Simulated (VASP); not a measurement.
TaI3:

```
CELL_PARAMETERS angstrom
5.67000 0.00000 0.00000
0.00000 5.67000 0.00000
0.00000 0.00000 5.67000
ATOMIC_POSITIONS crystal
Ta 0.00000 0.00000 0.00000
I 0.00000 0.50000 0.50000
I 0.50000 0.00000 0.50000
I 0.50000 0.50000 0.00000
```

```yaml
Program: VASP 6.6.1
Task: relaxation of cell and atoms
Functional: PBE
Potentials_or_basis: VASP PAW PBE potentials, release 64 (Ta_pv, I)
Cutoff: 500 eV
k_mesh: 4 × 4 × 4
Occupations: methfessel-paxton, width 0.1 eV
Spin: no spin polarisation
```

At the start: pressure -6.4 GPa; volume 45.57 Å³/atom.

Where does the relaxation end?

Over 5 steps the energy falls by 545.3 meV/atom and the volume is 28.84 Å³/atom (-36.7 %); space group Pm-3m (No. 221, to 0.1 Å) before and after.

Step by step:
| step | energy change (eV) | largest force (eV/Å) | pressure (GPa) | volume (Å³) |
| --- | --- | --- | --- | --- |
| 1 | 0.0000 | 0.0000 | -6.42 | 182.28 |
| 2 | -1.7304 | 0.0000 | -5.23 | 138.22 |
| 3 | -2.1705 | 0.0000 | -1.09 | 118.24 |
| 4 | -2.1800 | 0.0000 | 0.39 | 114.20 |
| 5 | -2.1811 | 0.0000 | -0.06 | 115.36 |

Final structure:
```
Ta I
1.0
     4.86797    0.00000    0.00000
     0.00000    4.86797    0.00000
     0.00000    0.00000    4.86797
Ta I
1 3
Direct
  0.00000 0.00000 0.00000
  0.00000 0.50000 0.50000
  0.50000 0.00000 0.50000
  0.50000 0.50000 0.00000
```

Caveat: the volume moved by over 15 % at a fixed basis, so the end points are rough; the highest band isn't always empty, so the run may have too few bands.

The PBE cell relaxation behind this (4 atoms in its input) took 5.4 min of wall time on one MPI rank of Intel Xeon 8481C. Command: `mpirun -np 1 vasp_std > vasp.out`. The host was shared with other jobs.

Follow-up:

There is a warning in the output of the VASP run above:

```
Your highest band is occupied at some k-points! Unless you are
performing a calculation for an insulator or semiconductor, without
unoccupied bands, you have included TOO FEW BANDS!! Please increase
the parameter NBANDS in file INCAR to ensure that the highest band
is unoccupied at all k-points. It is always recommended to include
a few unoccupied bands to accelerate the convergence of
molecular-dynamics runs (even for insulators or semiconductors),
since the presence of unoccupied bands improves wavefunction
prediction and helps to suppress 'band-crossings'.
```

With 20 bands the highest one wasn't always empty. A run without an empty band can't tell whether further states should be occupied, and if they should, its results are off.

So the calculation was run again with this line in the INCAR, and nothing else changed:

```
NBANDS = 28
```

The warning no longer appears.

|  | first run | second run |
| --- | --- | --- |
| energy per atom, σ → 0 (eV) | -2.8518 | -2.8547 |
| relaxed volume per atom (Å³) | 28.84 | 28.80 |
| relaxed length of the first cell vector (Å) | 4.868 | 4.866 |

With the change the energy per atom falls by 0.0029 eV. As far as this setting goes, the second run's values are the better ones. But the second run ends far from its input cell, whose plane waves it kept, so it should be relaxed again from there. The other settings and the input cell are as before, and weren't tested.

Both runs used VASP 6.6.1, the later one in a build with local bug fixes that don't change this comparison. The second took 224 s on one core of an Intel Xeon Platinum 8375C, on a shared host.
